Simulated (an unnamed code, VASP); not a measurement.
# Cross-check of Ge between VASP and the unnamed code, part 2 of 2

Aim: how closely do two programs agree when they are given the same cell, functional and k mesh? The cell is taken from a series of runs on this material, whose earlier steps may have relaxed, scaled, displaced or heated it; both programs get it as it stands.

VASP 6.6.1 and the unnamed code.

So far: Set-up; the unnamed code: zone-centre phonons, PBE.

## 3. VASP: zone-centre phonons, PBE

Level of this step: PBE; plane waves and PAW (Ge_d) (VASP).

The same cell, functional, mesh and smearing now go to VASP, with its own data sets.

Lines of VASP's logs that name or quote its potential files are left out.

File INCAR:

```
SYSTEM = Ge
PREC = Accurate
ENCUT = 500
EDIFF = 1E-08
NELM = 120
ISMEAR = 1
SIGMA = 0.2
LREAL = .FALSE.
ALGO = Normal
GGA = PE
NBANDS = 20
LORBIT = 11
LWAVE = .FALSE.
LCHARG = .FALSE.
ISIF = 2
LDIPOL = .TRUE.
IDIPOL = 3
DIPOL = 0.5 0.5 0.397
LVHAR = .TRUE.
IBRION = 8
LASPH = .TRUE.
GGA_COMPAT = .FALSE.
NELMDL = -8
KPAR = 2
```

File POSCAR:

```
Ge
1.0
    4.1648112454      0.0000000000      0.0000000000
   -2.0824056227      3.5017789714      0.0000000000
    0.0000000000      0.0000000000     25.1600000000
Ge
2
Direct
    0.3320194403      0.6640388807      0.4105969460
    0.6679805597      0.3359611193      0.3843156136
```

File KPOINTS:

```
Automatic mesh
0
Gamma
12 12 1
0 0 0
```

Potentials, in the order of the species: Ge_d (PBE family, release 64).

The run is started by

```sh
$ mpirun -np 2 vasp_std
```

Numbers of over 12 decimals in the logs are rounded to 6 here.

Output:

```text
[banner, memory and clock lines left out]
running    2 mpi-ranks, on    1 nodes
 distrk:  each k-point on    1 cores,    2 groups
 distr:  one band on    1 cores,    1 groups

 POSCAR found type information on POSCAR Ge
 POSCAR found :  1 types and       2 ions
 LDA part: xc-table for (Slater+PW92), standard interpolation
 POSCAR, INCAR and KPOINTS ok, starting setup
 FFT: planning ... GRIDC
 FFT: planning ... GRID_SOFT
 FFT: planning ... GRID
 WAVECAR not read
 entering main loop
       N       E                     dE             d eps       ncg     rms          rms(c)
DAV:   1     0.153021544936E+03    0.15302E+03   -0.13823E+04  2064   0.136E+03
DAV:   2     0.790121600318E+01   -0.14512E+03   -0.14176E+03  2340   0.264E+02
DAV:   3    -0.747783539446E+01   -0.15379E+02   -0.15334E+02  2156   0.110E+02
DAV:   4    -0.816397349474E+01   -0.68614E+00   -0.68512E+00  2228   0.270E+01
DAV:   5    -0.819910119559E+01   -0.35128E-01   -0.35125E-01  2364   0.577E+00
DAV:   6    -0.820021985199E+01   -0.11187E-02   -0.11186E-02  2444   0.855E-01
DAV:   7    -0.820025887462E+01   -0.39023E-04   -0.39023E-04  2480   0.150E-01
DAV:   8    -0.820026007456E+01   -0.11999E-05   -0.11992E-05  2532   0.275E-02    0.271E+00
DAV:   9    -0.811652421405E+01    0.83736E-01   -0.39206E-02  2216   0.278E+00    0.160E+00
DAV:  10    -0.806016284929E+01    0.56361E-01   -0.12394E-01  2116   0.397E+00    0.167E-01
DAV:  11    -0.806006671458E+01    0.96135E-04   -0.18204E-02  2072   0.184E+00    0.842E-02
DAV:  12    -0.805941029666E+01    0.65642E-03   -0.13961E-03  2520   0.411E-01    0.494E-02
DAV:  13    -0.805910375647E+01    0.30654E-03   -0.34893E-04  2012   0.110E-01    0.198E-02
DAV:  14    -0.805899528556E+01    0.10847E-03   -0.91722E-05  2116   0.657E-02    0.154E-02
[...]
DAV:  19    -0.805979186818E+01   -0.64672E-04   -0.23112E-06  1936   0.792E-03    0.840E-04
DAV:  20    -0.805982386174E+01   -0.31994E-04   -0.11280E-06  1836   0.468E-03    0.486E-04
DAV:  21    -0.805984257644E+01   -0.18715E-04   -0.86384E-07  1652   0.224E-03    0.212E-04
DAV:  22    -0.805984513237E+01   -0.25559E-05   -0.38181E-08  1888   0.773E-04    0.153E-04
DAV:  23    -0.805984671090E+01   -0.15785E-05   -0.40574E-08  1596   0.105E-03    0.965E-05
DAV:  24    -0.805984682662E+01   -0.11572E-06   -0.85647E-10  1888   0.433E-04    0.228E-05
DAV:  25    -0.805984689041E+01   -0.63785E-07   -0.48403E-10  1508   0.269E-04    0.247E-05
DAV:  26    -0.805984689510E+01   -0.46894E-08    0.61610E-10  1660   0.163E-04
   1 F= -.80598469E+01 E0= -.80594260E+01  d E =-.126259E-02
 Linear response reoptimize wavefunctions to high precision
DAV:   1    -0.805984690031E+01   -0.52087E-08    0.66420E-10  1544   0.783E-05
DAV:   2    -0.805984690031E+01   -0.72760E-11    0.72248E-10  1444   0.483E-05
 Linear response DOF=           3
 Linear response progress:
  Degree of freedom:   1/  3
       N       E                     dE             d eps       ncg     rms          rms(c)
RMM:   1    -0.187484197885E+00   -0.18748E+00    0.70176E+00  3671   0.419E+01
RMM:   2    -0.194672402835E+00   -0.71882E-02   -0.15548E-02  4849   0.111E+00    0.703E-02
RMM:   3    -0.194872566478E+00   -0.20016E-03   -0.17643E-03  5241   0.421E-01    0.410E-02
RMM:   4    -0.194878168551E+00   -0.56021E-05   -0.20596E-04  5322   0.144E-01    0.580E-03
RMM:   5    -0.194889666413E+00   -0.11498E-04   -0.27587E-05  5680   0.565E-02    0.231E-03
RMM:   6    -0.194900435451E+00   -0.10769E-04   -0.18139E-06  5794   0.208E-02    0.764E-04
RMM:   7    -0.194904072604E+00   -0.36372E-05   -0.11707E-06  5859   0.877E-03    0.329E-04
RMM:   8    -0.194903964617E+00    0.10799E-06    0.14733E-07  5813   0.400E-03    0.207E-04
RMM:   9    -0.194904761488E+00   -0.79687E-06   -0.19056E-07  5907   0.181E-03    0.487E-05
RMM:  10    -0.194904941056E+00   -0.17957E-06   -0.64777E-08  5970   0.895E-04    0.343E-05
RMM:  11    -0.194905271101E+00   -0.33005E-06   -0.99587E-08  6359   0.434E-04    0.851E-06
RMM:  12    -0.194905363079E+00   -0.91978E-07   -0.47234E-08  6027   0.188E-04    0.348E-06
RMM:  13    -0.194905365385E+00   -0.23062E-08   -0.52766E-08  5741   0.128E-04    0.322E-06
 first order change of Fermi-energy   0.15229E-03
 force on displaced ion       1 direction 1 :  -9.426  -0.002   0.000
 Linear response progress:
  Degree of freedom:   2/  3
       N       E                     dE             d eps       ncg     rms          rms(c)
RMM:   1    -0.187086623604E+00   -0.18709E+00    0.71321E+00  2113   0.422E+01
RMM:   2    -0.194265315063E+00   -0.71787E-02   -0.16121E-02  2841   0.113E+00    0.704E-02
RMM:   3    -0.194467726041E+00   -0.20241E-03   -0.17434E-03  3039   0.419E-01    0.410E-02
RMM:   4    -0.194470241565E+00   -0.25155E-05   -0.20589E-04  3111   0.145E-01    0.578E-03
RMM:   5    -0.194482447092E+00   -0.12206E-04   -0.26506E-05  3277   0.566E-02    0.234E-03
RMM:   6    -0.194494889263E+00   -0.12442E-04   -0.19486E-06  3367   0.206E-02    0.697E-04
RMM:   7    -0.194497891177E+00   -0.30019E-05   -0.10741E-06  3387   0.850E-03    0.315E-04
RMM:   8    -0.194497906256E+00   -0.15079E-07    0.93888E-08  3354   0.371E-03    0.156E-04
RMM:   9    -0.194498389884E+00   -0.48363E-06   -0.13125E-07  3387   0.165E-03    0.474E-05
RMM:  10    -0.194498679368E+00   -0.28948E-06    0.12512E-08  3389   0.804E-04    0.275E-05
RMM:  11    -0.194498900987E+00   -0.22162E-06   -0.28207E-08  3497   0.407E-04    0.105E-05
RMM:  12    -0.194499054818E+00   -0.15383E-06   -0.72995E-09  3577   0.214E-04    0.599E-06
RMM:  13    -0.194499004694E+00    0.50124E-07   -0.72542E-09  3211   0.135E-04    0.461E-06
RMM:  14    -0.194499060891E+00   -0.56197E-07   -0.78972E-10  3385   0.997E-05    0.274E-06
RMM:  15    -0.194499063372E+00   -0.24804E-08   -0.64590E-09  3416   0.787E-05    0.140E-06
 first order change of Fermi-energy  -0.28478E-01
 force on displaced ion       1 direction 2 :  -0.000  -9.892   0.119
 Linear response progress:
  Degree of freedom:   3/  3
       N       E                     dE             d eps       ncg     rms          rms(c)
RMM:   1    -0.203741385554E+00   -0.20374E+00    0.85676E+00  1735   0.513E+01
RMM:   2    -0.200685240114E+00    0.30561E-02   -0.52322E-02  2822   0.454E+00    0.240E-01
RMM:   3    -0.196939208453E+00    0.37460E-02   -0.18435E-02  2939   0.140E+00    0.618E-02
RMM:   4    -0.197315279247E+00   -0.37607E-03   -0.28106E-03  3011   0.529E-01    0.443E-02
RMM:   5    -0.197368167250E+00   -0.52888E-04   -0.64985E-04  3393   0.230E-01    0.207E-02
RMM:   6    -0.197599604283E+00   -0.23144E-03   -0.73142E-05  2997   0.865E-02    0.101E-02
RMM:   7    -0.197792358564E+00   -0.19275E-03   -0.35355E-05  3366   0.410E-02    0.541E-03
RMM:   8    -0.197877230948E+00   -0.84872E-04   -0.17379E-05  3114   0.173E-02    0.259E-03
RMM:   9    -0.197901174012E+00   -0.23943E-04   -0.98089E-06  3546   0.915E-03    0.144E-03
RMM:  10    -0.197902234876E+00   -0.10609E-05   -0.80946E-06  3016   0.658E-03    0.701E-04
RMM:  11    -0.197901328976E+00    0.90590E-06   -0.23737E-06  3065   0.352E-03    0.394E-04
RMM:  12    -0.197896898749E+00    0.44302E-05   -0.55022E-07  3024   0.262E-03    0.221E-04
RMM:  13    -0.197892851235E+00    0.40475E-05   -0.27434E-07  3013   0.168E-03    0.826E-05
RMM:  14    -0.197890915441E+00    0.19358E-05   -0.56616E-08  3474   0.696E-04    0.421E-05
RMM:  15    -0.197890228883E+00    0.68656E-06    0.45007E-08  3015   0.610E-04    0.262E-05
RMM:  16    -0.197890127670E+00    0.10121E-06   -0.38374E-08  3034   0.379E-04    0.202E-05
RMM:  17    -0.197890657277E+00   -0.52961E-06    0.29402E-09  3419   0.183E-04    0.842E-06
RMM:  18    -0.197891159316E+00   -0.50204E-06   -0.89382E-09  3519   0.111E-04    0.477E-06
RMM:  19    -0.197891500382E+00   -0.34107E-06   -0.87265E-09  3294   0.796E-05    0.406E-06
RMM:  20    -0.197891717326E+00   -0.21694E-06   -0.93908E-09  3262   0.808E-05    0.158E-06
RMM:  21    -0.197891759463E+00   -0.42137E-07   -0.21186E-09  3358   0.633E-05    0.105E-06
RMM:  22    -0.197891788271E+00   -0.28809E-07   -0.85000E-09  3394   0.557E-05    0.273E-07
RMM:  23    -0.197891790063E+00   -0.17919E-08   -0.89560E-09  3417   0.493E-05    0.243E-07
 first order change of Fermi-energy   0.34697E+00
 force on displaced ion       1 direction 3 :  -0.000   0.113  -3.279
 Linear response finished
```

Parts of OUTCAR (step 3):

```text
ion  position               nearest neighbor table
   1  0.332  0.664  0.411-   2 2.44   2 2.47   2 2.47
   2  0.668  0.336  0.384-   1 2.44   1 2.47   1 2.47

  LATTYP: Found a base centered orthorhombic cell.
 ALAT       =     4.1648112454
 B/A-ratio  =     1.6816027258
 C/A-ratio  =     6.0410901041

 Subroutine GETGRP returns: Found  4 space group operations
 (whereof  2 operations were pure point group operations)

The static configuration has the point symmetry C_1h.
 The point group associated with its full space group is C_2h.

 Found     43 irreducible k-points:

   k-points           NKPTS =     43   k-points in BZ     NKDIM =     43   number of bands    NBANDS=     20

   dimension x,y,z NGX =    30 NGY =   30 NGZ =  192
   dimension x,y,z NGXF=    60 NGYF=   60 NGZF=  384

   ENCUT  =  500.0 eV  36.75 Ry    6.06 a.u.   7.59  7.43 45.87*2*pi/ulx,y,z

   NELECT =      28.0000    total number of electrons

 k-points in reciprocal lattice and weights: Automatic mesh
   0.00000000  0.00000000  0.00000000       0.007
   0.08333333 -0.00000000  0.00000000       0.028
   0.16666667  0.00000000  0.00000000       0.028
   0.25000000 -0.00000000  0.00000000       0.028
   0.33333333 -0.00000000  0.00000000       0.028
   0.41666667 -0.00000000  0.00000000       0.028
   0.50000000 -0.00000000  0.00000000       0.014
   0.00000000  0.08333333  0.00000000       0.014
   0.08333333  0.08333333  0.00000000       0.028
[...]
0.16666667  0.41666667  0.00000000       0.014
   0.00000000  0.50000000  0.00000000       0.007

 dipolmoment           0.000000      0.000000     -0.000000 electrons x Angstroem

 average (electrostatic) potential at core
       1 -82.4513       2 -82.4513

  Total       -1.2172102     -0.4164686     -0.0281706      0.0000000      0.0008615      0.0000000
  in kB       -5.3147333     -1.8184366     -0.1230018      0.0000000      0.0037615      0.0000000
  external PRESSURE =      -2.4187239 kB  Pullay stress =       0.0000000 kB

  energy-cutoff  :      500.00
  volume of cell :      366.94
      direct lattice vectors                 reciprocal lattice vectors
     4.164811245  0.000000000  0.000000000     0.240106920  0.142784569  0.000000000
    -2.082405623  3.501778971  0.000000000     0.000000000  0.285569137  0.000000000
     0.000000000  0.000000000 25.160000000     0.000000000  0.000000000  0.039745628

 POSITION                                       TOTAL-FORCE (eV/Angst)
 -----------------------------------------------------------------------------------
     -0.00000      2.32532     10.33062        -0.000000      0.001326      0.000898
      2.08241      1.17646      9.66938         0.000000     -0.001326     -0.000898
 -----------------------------------------------------------------------------------
    total drift:                                0.000000      0.000011     -0.000265

 Eigenvectors and eigenvalues of the dynamical matrix
 ----------------------------------------------------

   1 f  =    8.161208 THz    51.278381 2PiTHz  272.228590 cm-1    33.752028 meV
             X         Y         Z           dx          dy          dz
     -0.000000  2.325317 10.330619     0.000000   -0.706998    0.012412
      2.082406  1.176462  9.669381    -0.000000    0.706998   -0.012412

   2 f  =    7.965697 THz    50.049952 2PiTHz  265.707062 cm-1    32.943462 meV
             X         Y         Z           dx          dy          dz
     -0.000000  2.325317 10.330619     0.707107   -0.000000    0.000000
      2.082406  1.176462  9.669381    -0.707107   -0.000000   -0.000000

   3 f  =    4.697024 THz    29.512274 2PiTHz  156.675866 cm-1    19.425323 meV
             X         Y         Z           dx          dy          dz
     -0.000000  2.325317 10.330619     0.000000   -0.012412   -0.706998
      2.082406  1.176462  9.669381    -0.000000    0.012412    0.706998

   4 f  =    0.000000 THz     0.000001 2PiTHz    0.000004 cm-1     0.000001 meV
             X         Y         Z           dx          dy          dz
     -0.000000  2.325317 10.330619     0.112085    0.420058   -0.557663
      2.082406  1.176462  9.669381     0.112085    0.420058   -0.557663

   5 f  =    0.000000 THz     0.000001 2PiTHz    0.000003 cm-1     0.000000 meV
             X         Y         Z           dx          dy          dz
     -0.000000  2.325317 10.330619    -0.160715   -0.534112   -0.434621
      2.082406  1.176462  9.669381    -0.160715   -0.534112   -0.434621

   6 f/i=    0.000000 THz     0.000001 2PiTHz    0.000003 cm-1     0.000000 meV
             X         Y         Z           dx          dy          dz
     -0.000000  2.325317 10.330619     0.679417   -0.195642   -0.010810
      2.082406  1.176462  9.669381     0.679417   -0.195642   -0.010810

 ELASTIC MODULI CONTR FROM IONIC RELAXATION (kBar)
 Direction    XX          YY          ZZ          XY          YZ          ZX
 --------------------------------------------------------------------------------
 XX        -334.0054   -308.8934   -317.5436     -0.0000    -13.6263     -0.0000
 YY        -308.8934   -346.0219   -320.8165      0.0000     12.6887      0.0000
 ZZ        -317.5436   -320.8165   -314.1043     -0.0000     -1.5788     -0.0000
 XY          -0.0000      0.0000     -0.0000     -8.7237     -0.0000    -12.3061
 YZ         -13.6263     12.6887     -1.5788     -0.0000    -11.1538     -0.0000
 ZX          -0.0000      0.0000     -0.0000    -12.3061     -0.0000    -17.3594
 --------------------------------------------------------------------------------

 vacuum level on the upper side and lower side of the slab         1.142         1.142
```

The gap is read on the k-mesh alone, so it is an upper bound where the band edges lie off the mesh. Energies printed during the response cycles are not total energies of the cell. The gap is under twice the smearing width, so the edge states are partly filled and the run can't tell a small gap from a semimetal. Methfessel-Paxton smearing is not meant for a cell with a gap.

## 4. Side by side

Known differences besides the potentials themselves: the unnamed code cuts the interaction across the vacuum, VASP repeats the sheet with a dipole correction (LDIPOL); the cutoff is 420 eV in the unnamed code and 500 eV in VASP. Total energies have different zeros and are not compared.

Compared:

| quantity | unnamed code | VASP | difference |
| --- | --- | --- | --- |
| optical mode 1 (cm⁻¹) | 157.0 | 156.7 | +0.21 % |
| optical mode 2 (cm⁻¹) | 266.2 | 265.7 | +0.19 % |
| optical mode 3 (cm⁻¹) | 272.5 | 272.2 | +0.10 % |

Modes are paired by rising frequency, not by their patterns, so a pair may set unlike modes beside each other; they are those without the splitting of longitudinal modes. Where the cell holds vacuum, a pressure given here is an average over it and none of the material.

## 5. Results

```
r.m.s. difference of the optical zone-centre modes, each program's sorted by frequency (zone-centre phonons, PBE) : 0.38 cm⁻¹
```

What this shows: The r.m.s. difference of the optical zone-centre modes, each program's sorted by frequency is 0.38 cm⁻¹ (zone-centre phonons, PBE). How closely two codes agree says nothing of how well the functional describes the real material.

## Rerun: the dipole correction in a response run

The input of VASP's phonon run in step 3 combines linear response (IBRION = 8) with the dipole correction (LDIPOL). VASP doesn't warn of that, but in this version the combination can spoil the modes that move atoms along the normal.

The rerun leaves the dipole correction out. Changes to INCAR:

```diff
-LDIPOL = .TRUE.
-IDIPOL = 3
-DIPOL = 0.5 0.5 0.397
-LVHAR = .TRUE.
-KPAR = 2
+KPAR = 4
```

KPAR shares the k points among the ranks. The runs side by side:

| run | LDIPOL |
| --- | --- |
| first run | on |
| rerun | off |
| finite displacements | on |

The modes in cm⁻¹, with imaginary ones negative and each column sorted, so that a row need not be the same vibration throughout:

| no. | first run | rerun | finite displacements | unnamed code, unchanged |
| --- | --- | --- | --- | --- |
| 1 | 0.0 | 0.0 | 0.0 | 0.0 |
| 2 | 0.0 | 0.0 | 0.0 | 0.0 |
| 3 | 0.0 | 0.0 | 0.0 | 0.0 |
| 4 | 156.7 | 155.7 | 155.6 | 157.0 |
| 5 | 265.7 | 265.7 | 265.5 | 266.2 |
| 6 | 272.2 | 272.2 | 272.1 | 272.5 |

Finite displacements (IBRION = 6) are an independent check, and do work with the dipole correction. Row by row, the rerun and that check differ by at most 0.2 cm⁻¹. The first run was on 2 MPI ranks of Intel Xeon Platinum 8375C at 2.90GHz (Ice Lake), shared host. The new runs used another build of VASP 6.6.1, on 4 MPI ranks of AMD EPYC (Zen 4) in a virtual machine, shared host.

Row by row, the first run and the rerun differ by at most 1.0 cm⁻¹. Row by row, the rerun and the unnamed code differ by at most 1.3 cm⁻¹. The other numbers above are still those of the first settings.

[Lines on the potential files, build, host, timing and source positions are cut from VASP's logs without a mark.]

[Logs are printed without paths, hosts, clocks, repeated set-up lines and the standing remarks that a program may print on its own settings, such as how far it seeks lower states.]

[Hosts, paths, dates, database ids (printed as entryN), source tags and the programs' standing remarks are cut or masked in the printed files.]

[VASP runs that did not converge can be left out without a line of their own.]
